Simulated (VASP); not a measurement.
# HfS2: G0W0 gap of a sheet against vacuum, part 3 of 5

How does the G0W0 gap of a single sheet of HfS2 depend on the vacuum between its repeats?

VASP 6.6.1, plane waves and PAW; the level of theory is named at each step.

So far, gap on the k-mesh (eV): step 4 (empty bands, box 11 Å) 1.78.

### Step 5. G0W0, box 11 Å, bands in the sums 312

This step: G0W0 on PBE; plane waves and PAW (Hf_sv_GW, S_GW) (VASP 6.6.1).

G0W0 keeps orbitals and screening fixed and shifts each of the lowest NBANDSGW levels once.

File INCAR:

```
SYSTEM = HfS2
PREC = Accurate
ENCUT = 330
ISMEAR = 0
SIGMA = 0.01
LREAL = .FALSE.
GGA = PE
NBANDS = 312
LASPH = .TRUE.
ALGO = EVGW0
NELMGW = 1
ENCUTGW = 90
NOMEGA = 48
PRECFOCK = Fast
NBANDSGW = 24
LWAVE = .FALSE.
LCHARG = .FALSE.
```

File POSCAR:

```
HfS2
1.0
    4.0792851200      0.0000000000      0.0000000000
   -2.0396425600      3.5327645432      0.0000000000
    0.0000000000      0.0000000000     11.0000000000
Hf S
1 2
Direct
    0.0000000000      0.0000000000      0.5000000000
    0.3333333333      0.6666666667      0.6106890558
    0.6666666667      0.3333333333      0.3893109442
```

File KPOINTS:

```
Automatic mesh
0
Gamma
9 9 1
0 0 0
```

PAW data sets: Hf_sv_GW and S_GW (PBE family, release 64).

On the command line:

```console
$ mpirun -np 8 vasp_std
```

Log:

```text
[banner, memory and clock lines left out]
running    8 mpi-ranks, on    1 nodes
 distrk:  each k-point on    8 cores,    1 groups
 distr:  one band on    1 cores,    8 groups

 POSCAR found type information on POSCAR HfS
 POSCAR found :  2 types and       3 ions
 [... a notice as in an earlier step ...]

|                                                                             |
|           W    W    AA    RRRRR   N    N  II  N    N   GGGG   !!!           |
|           W    W   A  A   R    R  NN   N  II  NN   N  G    G  !!!           |
|           W    W  A    A  R    R  N N  N  II  N N  N  G       !!!           |
|           W WW W  AAAAAA  RRRRR   N  N N  II  N  N N  G  GGG   !            |
|           WW  WW  A    A  R   R   N   NN  II  N   NN  G    G                |
|           W    W  A    A  R    R  N    N  II  N    N   GGGG   !!!           |
|                                                                             |
|     The default for ENCUTGWSOFT is different in this version of VASP.       |
|     please manually set ENCUTGWSOFT =90 in the INCAR file.                  |
|                                                                             |

 LDA part: xc-table for (Slater+PW92), standard interpolation
 found WAVECAR, reading the header
 POSCAR, INCAR and KPOINTS ok, starting setup
 FFT: planning ... GRIDC
 FFT: planning ... GRID_SOFT
 FFT: planning ... GRID
 reading WAVECAR
 the WAVECAR file was read successfully
 initial charge from wavefunction
 available memory per node:     84.36 GB, setting MAXMEM to     86382

 The Fermi energy was updated, please check that it is located mid-gap
 values below the HOMO (VB) or above the LUMO (CB) will cause erroneous energies
 E-fermi :  -0.8340

 calculate exact exchange contribution
 the WAVEDER file was read successfully
|                                                                             |
|           W    W    AA    RRRRR   N    N  II  N    N   GGGG   !!!           |
|           W    W   A  A   R    R  NN   N  II  NN   N  G    G  !!!           |
|           W    W  A    A  R    R  N N  N  II  N N  N  G       !!!           |
|           W WW W  AAAAAA  RRRRR   N  N N  II  N  N N  G  GGG   !            |
|           WW  WW  A    A  R   R   N   NN  II  N   NN  G    G                |
|           W    W  A    A  R    R  N    N  II  N    N   GGGG   !!!           |
|                                                                             |
|     Automatic setting of frequency mesh for GW failed. Frequency mesh       |
|     properly not suitable for determining QP energies. Consider             |
|     increasing number of kpoints.                                           |
|                                                                             |

energies w=
    0.000    0.000    0.913    0.000    1.823    0.000    2.726    0.000
    3.619    0.000    4.500    0.000    5.367    0.000    6.218    0.000
    7.055    0.000    7.876    0.000    8.682    0.000    9.476    0.000
   10.258    0.000   11.030    0.000   11.795    0.000   12.555    0.000
   13.312    0.000   14.070    0.000   14.832    0.000   15.601    0.000
   16.380    0.000   17.174    0.000   17.986    0.000   18.822    0.000
   19.687    0.000   20.586    0.000   21.528    0.000   22.519    0.000
   23.569    0.000   24.690    0.000   25.895    0.000   27.199    0.000
   28.623    0.000   30.191    0.000   31.935    0.000   33.892    0.000
   36.114    0.000   38.668    0.000   41.643    0.000   45.164    0.000
   49.405    0.000   54.622    0.000   61.201    0.000   69.759    0.000
   81.343    0.000   97.878    0.000  123.344    0.000  167.505    0.000
 responsefunction array rank=     328
 LDA part: xc-table for (Slater+PW92), standard interpolation

 min. memory requirement per mpi rank    355.4 MB, per node   2843.0 MB

 allocating   6 responsefunctions rank=   328
 shmem allocating  48 responsefunctions rank=   328
 response function shared by NCSHMEM nodes    1
 Doing            6  frequencies on each core in blocks of           48
NQ=   1    0.0000    0.0000    0.0000,
|.........|.........|.........|.........|.........|.........|.........|.........
 performed        762000 updates of chi_q(r,r)
[... 16 lines left out ...]
 total number of BLAS operations       5181.35 Gflops
NQ=   6    0.1111    0.1111    0.0000,
|.........|.........|.........|.........|.........|.........|.........|.........
 performed       8392000 updates of chi_q(r,r)
 total number of BLAS operations       6287.90 Gflops
NQ=   7    0.2222    0.1111    0.0000,
|.........|.........|.........|.........|.........|.........|.........|.........
 performed      10188000 updates of chi_q(r,r)
 total number of BLAS operations       7607.20 Gflops
NQ=   8    0.3333    0.1111    0.0000,
|.........|.........|.........|.........|.........|.........|.........|.........
 performed      11984000 updates of chi_q(r,r)
 total number of BLAS operations       8997.09 Gflops
NQ=   9    0.4444    0.1111    0.0000,
|.........|.........|.........|.........|.........|.........|.........|.........
 performed      13510000 updates of chi_q(r,r)
 total number of BLAS operations      10201.29 Gflops
NQ=  10    0.2222    0.2222    0.0000,
|.........|.........|.........|.........|.........|.........|.........|.........
 performed      15036000 updates of chi_q(r,r)
 total number of BLAS operations      11352.40 Gflops
NQ=  11    0.3333    0.2222    0.0000,
|.........|.........|.........|.........|.........|.........|.........|.........
 performed      16832000 updates of chi_q(r,r)
 total number of BLAS operations      12742.29 Gflops
NQ=  12    0.3333    0.3333    0.0000,
|.........|.........|.........|.........|.........|.........|.........|.........
 performed      17759000 updates of chi_q(r,r)
 total number of BLAS operations      13506.97 Gflops
 resolving degeneracies of screened two electron integrals

 calculate QP shifts <psi_nk| G(iteration)W_0 |psi_nk>: iteration 1
 entering main loop
```

Elapsed: 6.7 min, on 8 MPI ranks of AMD EPYC 7R43, shared host; peak memory 3.1 GiB.

OUTCAR, selected parts (step 5):

```text
   k-points           NKPTS =     12   k-points in BZ     NKDIM =     81   number of bands    NBANDS=    312

   NELECT =      24.0000    total number of electrons

 E-fermi :  -0.8340

 QP shifts <psi_nk| G(iteration)W_0 |psi_nk>: iteration 1
 for sc-GW calculations column KS-energies equals QP-energies in previous step
 and V_xc(KS)=  KS-energies - (<T + V_ion + V_H > + <T+V_H+V_ion>^1  + <V_x>^1)
 k-point   1 :       0.0000    0.0000    0.0000
  band No.  KS-energies  QP-energies   sigma(KS)   V_xc(KS)     V^pw_x(r,r')   Z            occupation Imag(sigma)
    ...
      9      -4.6387      -5.5964     -13.0454     -11.7546     -15.6123       0.7419       2.0000       0.6761
     10      -2.0780      -2.7867     -14.2184     -13.2775     -15.6751       0.7532       2.0000       0.2905
     11      -2.0780      -2.7867     -14.2184     -13.2775     -15.6751       0.7532       2.0000       0.2905
     12      -2.0475      -2.8639     -12.9855     -11.8930     -14.6500       0.7473       2.0000       0.3694
     13       0.0538       0.9194     -11.3031     -12.4443      -7.3644       0.7585       0.0000      -0.3935
     14       0.0538       0.9194     -11.3031     -12.4443      -7.3644       0.7585       0.0000      -0.3935
     15       0.8091       1.4827     -10.3806     -11.2760      -6.2523       0.7523       0.0000      -0.4675
     16       3.3919       3.7560      -5.0691      -5.5046      -2.4526       0.8360       0.0000      -0.3370
    ...

 k-point   2 :       0.1111    0.0000    0.0000
  band No.  KS-energies  QP-energies   sigma(KS)   V_xc(KS)     V^pw_x(r,r')   Z            occupation Imag(sigma)
    ...
      9      -4.5822      -5.5327     -13.1154     -11.8367     -15.6536       0.7434       2.0000       0.6623
     10      -2.6383      -3.4002     -13.6784     -12.6645     -15.1574       0.7514       2.0000       0.3259
     11      -2.3046      -3.0094     -14.0496     -13.1124     -15.4668       0.7521       2.0000       0.2976
     12      -1.9076      -2.6840     -13.2630     -12.2259     -14.8598       0.7486       2.0000       0.3492
     13       0.1728       1.0018     -11.1927     -12.2861      -7.3151       0.7582       0.0000      -0.3947
     14       0.3319       1.1935     -11.5000     -12.6439      -7.5229       0.7532       0.0000      -0.4135
     15       1.0998       1.8653     -11.0363     -12.0604      -6.8496       0.7475       0.0000      -0.5033
     16       3.1717       4.0405     -10.3722     -11.4921      -6.7499       0.7758       0.0000      -0.4302
    ...

[... 7 parts as in an earlier step ...]

[... 8 further parts left out ...]
```

This step gave:

| Property | Result |
| --- | --- |
| quasiparticle gap on the mesh | 3.377 eV |
| smallest direct quasiparticle gap on the mesh | 3.471 eV |
| gap of the starting orbitals on the mesh | 1.776 eV |

GW takes the gap from 1.776 to 3.377 eV. The mesh misses a band edge: at the starting level the path gave a gap 0.02 eV smaller. The sheet keeps a typed, unrelaxed lattice constant, and the Coulomb interaction between its repeats isn't cut. Spin-orbit coupling is left out. The value holds for 312 bands, ENCUTGW = 90 eV and this mesh, and isn't shown to be converged in them. VASP warns that the automatic setting of its frequency mesh failed and advises more k points, so the value is in doubt.

### Step 6. Ground state with more vacuum, box 12.5 Å, height 12.5

This step: PBE; plane waves and PAW (Hf_sv_GW, S_GW) (VASP 6.6.1).

The cell is made 12.5 Å high around the same sheet, and the chain is run again; the band count grows with the volume, so that the sums reach the same energy.

File INCAR:

```
SYSTEM = HfS2
PREC = Accurate
ENCUT = 330
EDIFF = 1E-08
NELM = 100
ISMEAR = 0
SIGMA = 0.01
LREAL = .FALSE.
ALGO = Normal
GGA = PE
NBANDS = 18
LASPH = .TRUE.
LORBIT = 11
LWAVE = .TRUE.
LCHARG = .FALSE.
KPAR = 8
```

File POSCAR:

```
HfS2
1.0
    4.0792851200      0.0000000000      0.0000000000
   -2.0396425600      3.5327645432      0.0000000000
    0.0000000000      0.0000000000     12.5000000000
Hf S
1 2
Direct
    0.0000000000      0.0000000000      0.5000000000
    0.3333333333      0.6666666667      0.5974063691
    0.6666666667      0.3333333333      0.4025936309
```

KPOINTS is that of step 5.

On the command line:

```console
$ mpirun -np 8 vasp_std
```

Log:

```text
[... set-up lines as in an earlier step ...]
 entering main loop
       N       E                     dE             d eps       ncg     rms          rms(c)
DAV:   1     0.176797619244E+03    0.17680E+03   -0.93286E+03   512   0.744E+02
DAV:   2    -0.141428142910E+02   -0.19094E+03   -0.18892E+03   648   0.233E+02
DAV:   3    -0.286269813974E+02   -0.14484E+02   -0.14463E+02   564   0.755E+01
DAV:   4    -0.289417707391E+02   -0.31479E+00   -0.31466E+00   728   0.101E+01
DAV:   5    -0.289439080455E+02   -0.21373E-02   -0.21371E-02   614   0.765E-01    0.724E+01
DAV:   6    -0.251389530983E+02    0.38050E+01   -0.10607E+01   524   0.136E+01    0.622E+01
DAV:   7    -0.266358849688E+02   -0.14969E+01   -0.14328E+01   580   0.157E+01    0.950E+00
DAV:   8    -0.253719941804E+02    0.12639E+01   -0.23989E+01   458   0.178E+01    0.432E+00
DAV:   9    -0.249648863972E+02    0.40711E+00   -0.26012E+00   522   0.758E+00    0.225E+01
DAV:  10    -0.249641910678E+02    0.69533E-03   -0.13371E-01   554   0.204E+00    0.101E+01
DAV:  11    -0.249653612953E+02   -0.11702E-02   -0.14042E-02   596   0.541E-01    0.389E+00
DAV:  12    -0.249647263317E+02    0.63496E-03   -0.16576E-03   572   0.203E-01    0.141E+00
DAV:  13    -0.249647845520E+02   -0.58220E-04   -0.85239E-04   618   0.123E-01    0.257E-01
DAV:  14    -0.249649237230E+02   -0.13917E-03   -0.87538E-05   670   0.466E-02    0.466E-01
DAV:  15    -0.249651024062E+02   -0.17868E-03   -0.13907E-05   568   0.209E-02    0.189E-01
DAV:  16    -0.249653471665E+02   -0.24476E-03   -0.61318E-05   592   0.336E-02    0.167E-01
DAV:  17    -0.249653756021E+02   -0.28436E-04   -0.84368E-06   624   0.154E-02    0.357E-02
DAV:  18    -0.249654095987E+02   -0.33997E-04   -0.62151E-06   578   0.107E-02    0.781E-03
DAV:  19    -0.249654128436E+02   -0.32449E-05   -0.15667E-06   632   0.581E-03    0.286E-02
DAV:  20    -0.249654133805E+02   -0.53695E-06   -0.76573E-08   612   0.151E-03    0.718E-03
DAV:  21    -0.249654135720E+02   -0.19147E-06   -0.48381E-08   550   0.951E-04    0.121E-03
DAV:  22    -0.249654136596E+02   -0.87621E-07   -0.46334E-09   478   0.344E-04    0.315E-04
DAV:  23    -0.249654137064E+02   -0.46740E-07   -0.23292E-09   470   0.188E-04    0.173E-05
DAV:  24    -0.249654137151E+02   -0.87448E-08   -0.54460E-10   464   0.980E-05
   1 F= -.24965414E+02 E0= -.24965414E+02  d E =-.153484E-78
 writing wavefunctions
```

The job ended after 19 s (8 MPI ranks; peak memory 1.6 GiB; 2.2 min of CPU time).

Parts of OUTCAR (step 6):

```text
   ENCUT  =  330.0 eV  24.25 Ry    4.92 a.u.   6.04  6.04 18.51*2*pi/ulx,y,z

   NELECT =      24.0000    total number of electrons

 E-fermi :  -2.1605

 k-point     1 :       0.0000    0.0000    0.0000
  band No.  band energies     occupation
    ...
      8      -5.3185      2.00000
      9      -5.2081      2.00000
     10      -2.6477      2.00000
     11      -2.6477      2.00000
     12      -2.6184      2.00000
     13      -0.5158      0.00000
     14      -0.5158      0.00000
     15       0.2395      0.00000
     16       2.9061      0.00000
     17       3.4724      0.00000
    ...

  Total       -6.3662421     -6.3662421     -0.1701564      0.0000000      0.0000000      0.0000000
  in kB      -56.6219691    -56.6219691     -1.5133874      0.0000000      0.0000000      0.0000000
  external PRESSURE =     -38.2524418 kB  Pullay stress =       0.0000000 kB

 POSITION                                       TOTAL-FORCE (eV/Angst)
 -----------------------------------------------------------------------------------
      0.00000      0.00000      6.25000        -0.000000      0.000000     -0.000000
     -0.00000      2.35518      7.46758         0.000000      0.000000      0.043208
      2.03964      1.17759      5.03242        -0.000000     -0.000000     -0.043208
 -----------------------------------------------------------------------------------
    total drift:                               -0.000000      0.000000      0.000000

  FREE ENERGIE OF THE ION-ELECTRON SYSTEM (eV)
  ---------------------------------------------------
  free  energy   TOTEN  =       -24.9654137151 eV

  energy  without entropy=      -24.9654137151  energy(sigma->0) =      -24.96541372

[... 2 parts as in an earlier step ...]

[... 14 further parts left out ...]
```

Numbers from this step:

| Quantity | Value |
| --- | --- |
| free energy (TOTEN) | -24.97 eV |
| Fermi energy | -2.160 eV |

### Step 7. Empty bands, box 12.5 Å, height 12.5

The empty bands are made again, for the run that follows.

File INCAR:

```
SYSTEM = HfS2
PREC = Accurate
ENCUT = 330
ISMEAR = 0
SIGMA = 0.01
LREAL = .FALSE.
GGA = PE
NBANDS = 352
LASPH = .TRUE.
ALGO = Exact
NELM = 1
LWAVE = .TRUE.
LCHARG = .FALSE.
LOPTICS = .TRUE.
NEDOS = 1000
CSHIFT = 0.1
```

POSCAR is that of step 6.

KPOINTS is that of step 6.

On the command line:

```console
$ mpirun -np 8 vasp_std
```

Log:

```text
[banner, memory and clock lines left out]
running    8 mpi-ranks, on    1 nodes
[...]
[... a notice as in an earlier step ...]

 LDA part: xc-table for (Slater+PW92), standard interpolation
 found WAVECAR, reading the header
  number of bands has changed, file:    18 present:   352
  trying to continue reading WAVECAR, but it might fail
 POSCAR, INCAR and KPOINTS ok, starting setup
[...]
reading WAVECAR
 random initialization beyond band           18
 the WAVECAR file was read successfully
 initial charge from wavefunction
 entering main loop
       N       E                     dE             d eps       ncg     rms          rms(c)
DIA:   1    -0.249654137171E+02   -0.24965E+02    0.00000E+00     0   0.000E+00
   1 F= -.24965414E+02 E0= -.24965414E+02  d E =-.113353E-26
 writing wavefunctions
 optical routines
 imaginary and real dielectric function
 recalculating local potential from charge density
 direction            1
 direction            2
 direction            3
```

It took 93 s on 8 MPI ranks; peak memory 2.8 GiB; 12 min of CPU time.

Parts of OUTCAR (step 7):

```text
  Total       -6.3662537     -6.3662537     -0.1700222     -0.0000000      0.0000000      0.0000000
  in kB      -56.6220721    -56.6220721     -1.5121937     -0.0000000      0.0000000      0.0000000
  external PRESSURE =     -38.2521126 kB  Pullay stress =       0.0000000 kB

 POSITION                                       TOTAL-FORCE (eV/Angst)
 -----------------------------------------------------------------------------------
      0.00000      0.00000      6.25000        -0.000000      0.000000      0.000000
     -0.00000      2.35518      7.46758        -0.000000     -0.000000      0.043199
      2.03964      1.17759      5.03242         0.000000      0.000000     -0.043199
 -----------------------------------------------------------------------------------
    total drift:                               -0.000000      0.000000      0.000000

  FREE ENERGIE OF THE ION-ELECTRON SYSTEM (eV)
  ---------------------------------------------------
  free  energy   TOTEN  =       -24.9654137171 eV

  energy  without entropy=      -24.9654137171  energy(sigma->0) =      -24.96541372

[... 1 part as in an earlier step ...]

[... 2 further parts left out ...]
[key lines of the parts left out:]
E-fermi :  -2.2186
```

WAVECAR now holds 352 bands for 24 electrons.

### A fault in the set-up: too few frequencies

Before these numbers are used, one warning in the log of the run of step 5 needs an answer:

```text
 -----------------------------------------------------------------------------
|                                                                             |
|           W    W    AA    RRRRR   N    N  II  N    N   GGGG   !!!           |
|           W    W   A  A   R    R  NN   N  II  NN   N  G    G  !!!           |
|           W    W  A    A  R    R  N N  N  II  N N  N  G       !!!           |
|           W WW W  AAAAAA  RRRRR   N  N N  II  N  N N  G  GGG   !            |
|           WW  WW  A    A  R   R   N   NN  II  N   NN  G    G                |
|           W    W  A    A  R    R  N    N  II  N    N   GGGG   !!!           |
|                                                                             |
|     Automatic setting of frequency mesh for GW failed. Frequency mesh       |
|     properly not suitable for determining QP energies. Consider             |
|     increasing number of kpoints.                                           |
|                                                                             |
 -----------------------------------------------------------------------------
```

With NOMEGA = 48 and the range left to VASP, the grid reaches 168 eV, and near 10 eV its points lie 0.78 eV apart. Its first step, 0.91 eV, is too large beside a starting gap of 1.78 eV. The warning suggests more k points, but the grid itself can be refined on the same mesh. Unless CSHIFT is set, fewer frequencies also mean a wider broadening of the response, and a wide broadening shifts the quasiparticle levels.

The cure is more frequencies, with the end of the grid's dense part (OMEGAMAX) set by hand. CSHIFT is fixed as well, or the broadening would change with every grid. After a fresh ground state and empty bands, the GW step runs with these changes:

```diff
-NOMEGA = 48
+NOMEGA = 384
+MAXMEM = 1400
+OMEGAMAX = 30
+CSHIFT = 0.2
```

MAXMEM only caps each rank's memory. Started by `mpirun -np 13 vasp_std`, it gives these band edges in OUTCAR:

```text
 k-point   6 :       0.1111    0.1111    0.0000
  band No.  KS-energies  QP-energies   sigma(KS)   V_xc(KS)     V^pw_x(r,r')   Z            occupation Imag(sigma)
    ...
     12      -1.7219      -2.3240     -13.5030     -12.6626     -15.2144       0.7164       2.0000       0.0434
    ...
 k-point   1 :       0.0000    0.0000    0.0000
  band No.  KS-energies  QP-energies   sigma(KS)   V_xc(KS)     V^pw_x(r,r')   Z            occupation Imag(sigma)
    ...
     13       0.0538       0.7462     -11.4961     -12.4442      -7.3644       0.7302       0.0000      -0.0645
```

One finer run alone wouldn't show convergence, so it is part of a series:

| run | NOMEGA | OMEGAMAX (eV) | CSHIFT (eV) | spacing near 10 eV (eV) | grid warning | gap (eV) | wall time |
| --- | --- | --- | --- | --- | --- | --- | --- |
| first run | 48 | default | default | 0.78 | yes | 3.377 | 6.7 min |
| the same again | 48 | default | default | 0.78 | yes | 3.377 | 3.4 min |
| test | 192 | 30 | 0.4 | 0.29 | no | 3.091 | 4.1 min |
| test | 192 | 30 | 0.2 | 0.29 | no | 3.074 | 4 min |
| rerun | 384 | 30 | 0.2 | 0.15 | no | 3.070 | 5.5 min |

Doubling the grid from 192 to 384 points moves the gap by 4 meV, and the warning is gone. Halving the broadening from 0.4 to 0.2 eV moves it by 17 meV. The rerun is thus converged in the frequency integration to about 0.02 eV. The first run was on 8 MPI ranks of AMD EPYC 7R43 (Zen 3), shared host. The new runs used another build of VASP 6.6.1, on 13 MPI ranks of AMD EPYC (Zen 4) in a virtual machine, shared host.

The quasiparticle gap on this mesh is 3.07 eV, not 3.38 eV: the first grid put it 0.31 eV (10 %) too high. The GW correction to the starting gap is +1.29 eV in place of +1.60 eV. The smallest direct gap goes from 3.47 to 3.17 eV. Anything else that rests on VASP's first quasiparticle levels still carries the first grid's error. Convergence in the bands, the response cutoff and the k mesh is a separate matter, which this test doesn't settle.

(Part 3 of 5 ends here.)

[Lines on the potential files, build, host, timing and source positions are cut from VASP's logs without a mark.]

[Logs are printed without paths, hosts, clocks, repeated set-up lines and the standing remarks that a program may print on its own settings, such as how far it seeks lower states.]

[Hosts, paths, dates, database ids (printed as entryN), source tags and the programs' standing remarks are cut or masked in the printed files.]

[Pressures printed for these runs are not shown converged in the cutoff: they can be off by several GPa and have the wrong sign.]

[In band tables of VASP the shares of atoms and orbitals are scaled to a sum of 1 inside the atoms' spheres.]
